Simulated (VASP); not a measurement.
# PbO (Fm-3m) in VASP: G0W0 quasiparticle levels with LDA

Aim: the G0W0 quasiparticle levels of PbO with LDA.

Everything below comes from runs of VASP 6.6.1. Logs are shortened: lines on timing, memory, paths and dates and some standing lists are left out, and cuts for length are marked.

## 1. The cell of the first run

Symmetry: Fm-3m, No. 225, cubic system. Conventional cell: a = 5.213 Å, b = 5.213 Å, c = 5.213 Å, α = 90.00°, β = 90.00°, γ = 90.00°. Pb (site symmetry m-3m) has 6 O at 2.61 Å within 3.4 Å. O (site symmetry m-3m) has 6 Pb at 2.61 Å within 3.4 Å.

## 2. G0W0 quasiparticle levels, LDA

The input, POSCAR:

```
PbO
1.0
    0.0000000000      2.6065174966      2.6065174966
    2.6065174966      0.0000000000      2.6065174966
    2.6065174966      2.6065174966      0.0000000000
Pb O
1 1
Direct
    0.0000000000      0.0000000000      0.0000000000
    0.5000000000      0.5000000000      0.5000000000
```

The input, INCAR.step1:

```
SYSTEM = PbO
PREC = Accurate
ENCUT = 500
EDIFF = 1E-8
ISMEAR = 0
SIGMA = 0.01
LREAL = .FALSE.
LASPH = .TRUE.
NELM = 100
ALGO = Normal
LWAVE = .TRUE.
LCHARG = .FALSE.
GGA = CA
```

The input, INCAR.step2:

```
SYSTEM = PbO
PREC = Accurate
ENCUT = 500
EDIFF = 1E-8
ISMEAR = 0
SIGMA = 0.01
LREAL = .FALSE.
LASPH = .TRUE.
NELM = 1
ALGO = Exact
LWAVE = .TRUE.
LCHARG = .FALSE.
GGA = CA
NBANDS = 71
LOPTICS = .TRUE.
ISTART = 1
```

The input, INCAR.step3:

```
SYSTEM = PbO
PREC = Accurate
ENCUT = 500
EDIFF = 1E-8
ISMEAR = 0
SIGMA = 0.01
LREAL = .FALSE.
LASPH = .TRUE.
ALGO = EVGW0
LWAVE = .FALSE.
LCHARG = .FALSE.
GGA = CA
NELMGW = 1
NBANDS = 71
ENCUTGW = 80.0
NOMEGA = 48
PRECFOCK = Fast
ISTART = 1
NBANDSGW = 19
```

The input, KPOINTS:

```
Automatic mesh
0
G
  4 4 4
  0 0 0
```

Potentials or basis: VASP PAW LDA potentials, release 64 (Pb_d_GW, O_GW).

The run is started by

```sh
$ cat potpaw_LDA.64/Pb_d_GW/POTCAR potpaw_LDA.64/O_GW/POTCAR > POTCAR
$ cp INCAR.step1 INCAR
$ mpirun -np 1 vasp_std > vasp.out
$ cp INCAR.step2 INCAR
$ mpirun -np 1 vasp_std > vasp.out
$ cp INCAR.step3 INCAR
$ mpirun -np 1 vasp_std > vasp.out
```

OUTCAR:

```text
SYSTEM = PbO
   PREC = Accurate
   ENCUT = 500
   EDIFF = 1E-8
   ISMEAR = 0
   LREAL = .FALSE.
   LASPH = .TRUE.
   GGA = CA
   NELMGW = 1
   ENCUTGW = 80.0
   PRECFOCK = Fast
   ISTART = 1

 ion  position               nearest neighbor table
   1  0.000  0.000  0.000-
   2  0.500  0.500  0.500-

  LATTYP: Found a face centered cubic cell.
 ALAT       =     5.2130349932

  Lattice vectors:

 A1 = (   0.0000000000,   2.6065174966,   2.6065174966)
 A2 = (   2.6065174966,   0.0000000000,   2.6065174966)
 A3 = (   2.6065174966,   2.6065174966,   0.0000000000)

Analysis of symmetry for initial positions (statically):
=====================================================================
 Subroutine PRICEL returns:
 Original cell was already a primitive cell.

 Routine SETGRP: Setting up the symmetry group for a
 face centered cubic supercell.

 Subroutine GETGRP returns: Found 48 space group operations
 (whereof 48 operations were pure point group operations)
 out of a pool of 48 trial point group operations.

The static configuration has the point symmetry O_h .

Analysis of symmetry for dynamics (positions and initial velocities):
=====================================================================
 Subroutine PRICEL returns:
 Original cell was already a primitive cell.

 Routine SETGRP: Setting up the symmetry group for a
 face centered cubic supercell.

 Subroutine GETGRP returns: Found 48 space group operations
 (whereof 48 operations were pure point group operations)
 out of a pool of 48 trial point group operations.

The dynamic configuration has the point symmetry O_h .

 Subroutine INISYM returns: Found 48 space group operations
 (whereof 48 operations are pure point group operations),
 and found     1 'primitive' translations

----------------------------------------------------------------------------------------

                                     Primitive cell

  volume of cell :      35.4170

  direct lattice vectors                    reciprocal lattice vectors
     0.000000000  2.606517497  2.606517497    -0.191826834  0.191826834  0.191826834
     2.606517497  0.000000000  2.606517497     0.191826834 -0.191826834  0.191826834
     2.606517497  2.606517497  0.000000000     0.191826834  0.191826834 -0.191826834

  length of vectors
     3.686172394  3.686172394  3.686172394     0.332253823  0.332253823  0.332253823

  position of ions in fractional coordinates (direct lattice)
     0.000000000  0.000000000  0.000000000
     0.500000000  0.500000000  0.500000000

  ion indices of the primitive-cell ions
   primitive index   ion index
                 1           1
                 2           2

----------------------------------------------------------------------------------------

 KPOINTS: Automatic mesh

Automatic generation of k-mesh.
 Grid dimensions read from file:
 generate k-points for:    4    4    4

 Generating k-lattice:

  Cartesian coordinates                     Fractional coordinates (reciprocal lattice)
    -0.047956709  0.047956709  0.047956709     0.250000000  0.000000000  0.000000000
     0.047956709 -0.047956709  0.047956709     0.000000000  0.250000000  0.000000000
     0.047956709  0.047956709 -0.047956709     0.000000000  0.000000000  0.250000000

  Length of vectors
     0.083063456  0.083063456  0.083063456

  Shift w.r.t. Gamma in fractional coordinates (k-lattice)
     0.000000000  0.000000000  0.000000000

 Subroutine IBZKPT returns following result:
 ===========================================

 Found      8 irreducible k-points:

 Following reciprocal coordinates:
            Coordinates               Weight
  0.000000  0.000000  0.000000      1.000000
  0.250000  0.000000  0.000000      8.000000
  0.500000  0.000000  0.000000      4.000000
  0.250000  0.250000  0.000000      6.000000
  0.500000  0.250000  0.000000     24.000000
 -0.250000  0.250000  0.000000     12.000000
  0.500000  0.500000  0.000000      3.000000
 -0.250000  0.500000  0.250000      6.000000
   k-points           NKPTS =      8   k-points in BZ     NKDIM =     64   number of bands    NBANDS=     71
   number of dos      NEDOS =    301   number of ions     NIONS =      2
   total plane-waves  NPLWV =  21952
   dimension x,y,z NGX =    28 NGY =   28 NGZ =   28
   dimension x,y,z NGXF=    56 NGYF=   56 NGZF=   56
   ions per type =               1   1
   NGX,Y,Z   is equivalent  to a cutoff of  12.63, 12.63, 12.63 a.u.
   NGXF,Y,Z  is equivalent  to a cutoff of  25.26, 25.26, 25.26 a.u.
 SYSTEM =  PbO
   PREC   = accura    normal or accurate (medium, high low for compatibility)
   ISTART =      1    job   : 0-new  1-cont  2-samecut
   ICHARG =      0    charge: 1-file 2-atom 10-const
   ISPIN  =      1    spin polarized calculation?
   LNONCOLLINEAR =      F non collinear calculations
   LSORBIT =      F    spin-orbit coupling
   LASPH  =      T    aspherical Exc in radial PAW
   ENCUT  =  500.0 eV  36.75 Ry    6.06 a.u.   6.72  6.72  6.72*2*pi/ulx,y,z
   NELM   =     60;   NELMIN=  2; NELMDL=  0     # of ELM steps
   EDIFF  = 0.1E-07   stopping-criterion for ELM
   LREAL  =      F    real-space projection
   EDIFFG = 0.1E-06   stopping-criterion for IOM
   NSW    =      0    number of steps for IOM
   IBRION =     -1    ionic relax: 0-MD 1-quasi-New 2-CG
   NFREE  =      0    steps in history (QN), initial steepest desc. (CG)
   ISIF   =      0    stress and relaxation
   ISYM   =      3    0-nonsym 1-usesym 2-fastsym
   POTIM  = 0.5000    time-step for ionic-motion
   TEBEG  =    0.0;   TEEND  =   0.0 temperature during run
   PSTRESS=    0.0 pullay stress
   NELECT =      22.0000    total number of electrons
   NUPDOWN=      -1.0000    fix difference up-down
   EMIN   =  10.00;   EMAX   =-10.00  energy-range for DOS
   EFERMI =   0.00;   METHOD = LEGACY
   ISMEAR =     0;   SIGMA  =   0.01  broadening in eV -4-tet -1-fermi 0-gaus
   EFERMI_NEDOS =   21; number of points for ismear=-14 and -15
   IALGO  =     38    algorithm
   IMIX   =      4    mixing-type and parameters
     AMIX     =   0.40;   BMIX     =  1.00
     AMIX_MAG =   1.60;   BMIX_MAG =  1.00
  volume/ion in A,a.u.               =      17.71       119.50
  Fermi-wavevector in a.u.,A,eV,Ry     =   1.396835  2.639635 26.546977  1.951148
  Thomas-Fermi vector in A             =   2.520150
   LORBIT       =      0    0 simple, 1 ext, 2 COOP (PROOUT), +10 PAW based schemes
   GGA     = CA    functional components
   LHFCALC =     T    Hartree Fock is set to
   PRECFOCK=fast      Normal, Fast or Accurate (Low or Medium for compatibility)
   ENCUT4O =  -1.0   cutoff for four orbital integrals eV
   NKREDX  =     1    reduce k-point grid by
   NKREDY  =     1    reduce k-point grid by
   NKREDZ  =     1    reduce k-point grid by
   AEXX    =    1.0000 exact exchange contribution
   HFSCREEN=    0.0000 screening length (either q_TF or 0.3 A-1)
   HFSCREENC=   0.0000 screening length for correlation (either q_TF or 0.3 A-1)
   ENCUTFOCK=  -1.0 apply spherical cutoff to Coloumb kernel
   IVDW    =     0    specifies the selected vdW correction
   LEPSILON=     F    determine dielectric tensor
   LRPA    =     F    only Hartree local field effects (RPA)
   LRPAFORCE           =     F    calculate RPA forces
   ENCUTGW             =  80.0    cutoff for response function in eV
   ENCUTGWSOFT         =  64.0    soft cutoff for Coulomb kernel in GW response function in eV
   ENCUTLF             =  -1.0    cutoff for local field effects
   NELMGW              =     1    number of iterations in solving QP/BSE equation
   NELMHF              =     1    number of iterations in the inner HF iteration
   NKREDLFX            =     1    NKREDLFY  =   1   NKREDLFZ  =   1
 non-spin polarized calculation
 Gauss-broadening in eV      SIGMA  =   0.01
  energy-cutoff  :      500.00
  volume of cell :       35.42
 maximum number of plane-waves:       934
 NGX is ok and might be reduce to    28
  NGX = 16; NGY = 16; NGZ = 16
   NGX = 13   NGY = 13   NGZ = 13
 maximum number of plane-waves:        64
 NGX is ok and might be reduce to    14

 QP shifts <psi_nk| G(iteration)W_0 |psi_nk>: iteration 1
 for sc-GW calculations column KS-energies equals QP-energies in previous step
 and V_xc(KS)=  KS-energies - (<T + V_ion + V_H > + <T+V_H+V_ion>^1  + <V_x>^1)

 k-point   1 :       0.0000    0.0000    0.0000
  band No.  KS-energies  QP-energies   sigma(KS)   V_xc(KS)     V^pw_x(r,r')   Z            occupation Imag(sigma)

      1    -134.9672    -163.2734     -29.2643       6.2320     -36.1279       0.7974       2.0000       1.1064
      2     -14.2483     -16.3268     -20.3941     -17.6568     -28.9397       0.7593       2.0000       2.6378
      3     -12.9824     -21.7708     -20.6053      -9.8313     -25.1470       0.8157       2.0000       1.0023
      4     -12.9824     -21.7708     -20.6053      -9.8313     -25.1470       0.8157       2.0000       1.0023
      5     -12.9824     -21.7708     -20.6053      -9.8313     -25.1470       0.8157       2.0000       1.0023
      6     -12.8655     -21.7223     -20.7390      -9.8800     -25.3522       0.8156       2.0000       1.0147
[... 11 lines left out ...]
     18      14.5998      15.0698      -8.4722      -9.0221      -3.9434       0.8546       0.0000      -0.9223
     19      17.2562      18.0650      -9.4397     -10.3609      -4.6606       0.8779       0.0000      -1.1388

 k-point   2 :       0.2500    0.0000    0.0000
  band No.  KS-energies  QP-energies   sigma(KS)   V_xc(KS)     V^pw_x(r,r')   Z            occupation Imag(sigma)

      1    -134.9672    -163.2832     -29.2643       6.2317     -36.1279       0.7977       2.0000       1.1064
      2     -13.9202     -15.9770     -20.8865     -18.1479     -29.5130       0.7510       2.0000       2.5804
      3     -12.9852     -21.7478     -20.5887      -9.8533     -25.1465       0.8162       2.0000       1.0164
      4     -12.9631     -21.7630     -20.6371      -9.8580     -25.2126       0.8164       2.0000       1.0216
      5     -12.9631     -21.7630     -20.6371      -9.8580     -25.2126       0.8164       2.0000       1.0216
      6     -12.8597     -21.7193     -20.7416      -9.8802     -25.3380       0.8157       2.0000       1.0174
[... 11 lines left out ...]
     18      18.1597      19.4020      -8.7781     -10.2101      -3.8351       0.8676       0.0000      -1.2610
     19      20.6455      22.1639      -9.9881     -11.7468      -4.8854       0.8634       0.0000      -1.4229

 k-point   3 :       0.5000    0.0000    0.0000
  band No.  KS-energies  QP-energies   sigma(KS)   V_xc(KS)     V^pw_x(r,r')   Z            occupation Imag(sigma)

      1    -134.9670    -163.2770     -29.2644       6.2332     -36.1279       0.7975       2.0000       1.1064
      2     -13.5472     -15.5624     -21.5531     -18.8381     -30.3202       0.7422       2.0000       2.5322
      3     -13.0017     -21.7405     -20.5277      -9.8362     -25.0841       0.8174       2.0000       1.0316
      4     -12.9956     -21.7750     -20.6272      -9.8924     -25.2479       0.8178       2.0000       1.0592
      5     -12.9956     -21.7750     -20.6272      -9.8924     -25.2479       0.8178       2.0000       1.0592
      6     -12.7999     -21.7025     -20.7891      -9.8720     -25.3572       0.8155       2.0000       1.0017
[... 11 lines left out ...]
     18      18.2770      19.3343      -9.6841     -10.9048      -4.6040       0.8662       0.0000      -1.4048
     19      19.5695      21.0395      -8.5156     -10.2328      -3.7461       0.8561       0.0000      -1.0125

 k-point   4 :       0.2500    0.2500    0.0000
  band No.  KS-energies  QP-energies   sigma(KS)   V_xc(KS)     V^pw_x(r,r')   Z            occupation Imag(sigma)
[... 64 lines left out ...]
     18      18.7388      20.0697      -8.6415     -10.1919      -3.8096       0.8584       0.0000      -1.0486
     19      21.3268      23.0771     -10.3064     -12.3330      -5.0895       0.8637       0.0000      -1.5138

 k-point   7 :       0.5000    0.5000    0.0000
  band No.  KS-energies  QP-energies   sigma(KS)   V_xc(KS)     V^pw_x(r,r')   Z            occupation Imag(sigma)

      1    -134.9673    -163.2881     -29.2646       6.2302     -36.1280       0.7979       2.0000       1.1066
      2     -14.4173     -18.8599     -20.7627     -15.0145     -28.1021       0.7729       2.0000       2.1021
      3     -13.0833     -21.7962     -20.4830      -9.8132     -25.0331       0.8166       2.0000       1.0212
      4     -12.7828     -21.6871     -20.8127      -9.8856     -25.4223       0.8149       2.0000       1.0082
      5     -12.7790     -21.6965     -20.7925      -9.8486     -25.3219       0.8148       2.0000       0.9814
      6     -12.7790     -21.6965     -20.7925      -9.8486     -25.3219       0.8148       2.0000       0.9814
[... 11 lines left out ...]
     18      23.0245      24.5469      -8.5592     -10.2977      -3.5899       0.8757       0.0000      -1.3716
     19      23.9198      25.6545      -8.8828     -10.8766      -3.7901       0.8701       0.0000      -1.3797

 k-point   8 :      -0.2500    0.5000    0.2500
  band No.  KS-energies  QP-energies   sigma(KS)   V_xc(KS)     V^pw_x(r,r')   Z            occupation Imag(sigma)

      1    -134.9670    -163.2753     -29.2646       6.2329     -36.1279       0.7975       2.0000       1.1065
      2     -14.2364     -18.6036     -20.8917     -15.2238     -28.2696       0.7705       2.0000       2.0904
      3     -12.9399     -21.7423     -20.6218      -9.8319     -25.1639       0.8158       2.0000       1.0052
      4     -12.9399     -21.7423     -20.6218      -9.8319     -25.1639       0.8158       2.0000       1.0052
      5     -12.8631     -21.7162     -20.7499      -9.9136     -25.3901       0.8170       2.0000       1.0495
      6     -12.7789     -21.6943     -20.7925      -9.8485     -25.3219       0.8146       2.0000       0.9815
[... 11 lines left out ...]
     18      20.2341      21.2812     -10.1610     -11.3734      -5.3062       0.8637       0.0000      -1.2226
     19      22.6557      24.1994      -8.2937     -10.0619      -3.3035       0.8730       0.0000      -1.3357
```

It took 3.8 min on 1 thread of Intel Xeon 8259CL, shared host; peak memory 0.33 GiB.

Results:

- Band gap on the k mesh, mean-field level: 0.58 eV, direct
- Quasiparticle gap: 1.05 eV
- Least direct quasiparticle gap: 1.05 eV

Mean-field levels at points of the mesh, in eV from the valence-band top:
```
           k point  band 7  band 8  band 9  band 10  band 11  band 12  band 13  band 14  band 15
(0.00, 0.00, 0.00)  -15.95   -7.26   -2.33    -2.33    -2.33     8.45     8.45     8.45    10.40
(0.50, 0.00, 0.00)  -15.88   -8.41   -1.90    -1.90     0.00     0.58     5.10     5.10    10.25
(0.50, 0.50, 0.00)  -14.83   -5.87   -5.29    -3.35    -3.35     4.09     6.42     6.42     6.68
```

Caveat: the k points lie up to 0.52 Å⁻¹ apart; screening cutoff and mesh are small and nothing is extrapolated, so the quasiparticle values aren't converged; spin-orbit coupling is left out, which moves the levels of the heavy elements. A k mesh can miss the band edges.

A second look at the settings:

There is a warning in the output of the VASP run above:

```
Automatic setting of frequency mesh for GW failed. Frequency mesh
properly not suitable for determining QP energies. Consider
increasing number of kpoints.
```

The frequency grid, with NOMEGA = 48 and OMEGAMAX left to VASP, is too coarse for a Kohn–Sham gap of 0.58 eV. The warning speaks of k-points, but it appears when OMEGAMAX/NOMEGA is more than about half the Kohn–Sham gap, and a denser frequency grid ends it on the same k mesh.

So the calculation was run again with these lines in the INCAR, all else as before:

```
NOMEGA = 112
OMEGAMAX = 30
```

The warning no longer appears. A third run, with NOMEGA = 208, tests whether that is enough.

|  | first run | second run | third run |
| --- | --- | --- | --- |
| quasiparticle gap (eV) | 1.05 | 0.85 | 0.83 |
| least direct quasiparticle gap (eV) | 1.05 | 0.91 | 0.90 |

The coarse grid made the gap 0.20 eV wider than the second run's. Refining further moves it by only 0.02 eV, so about 0.83 eV is the value to keep from these settings. The k mesh, the bands and the response cutoff are unchanged, so this says nothing about their convergence.

All runs used VASP 6.6.1, the later ones in a build with local bug fixes that don't change this comparison. The second took 65 s on one core of an Intel Xeon 6975P-C, on a shared host.
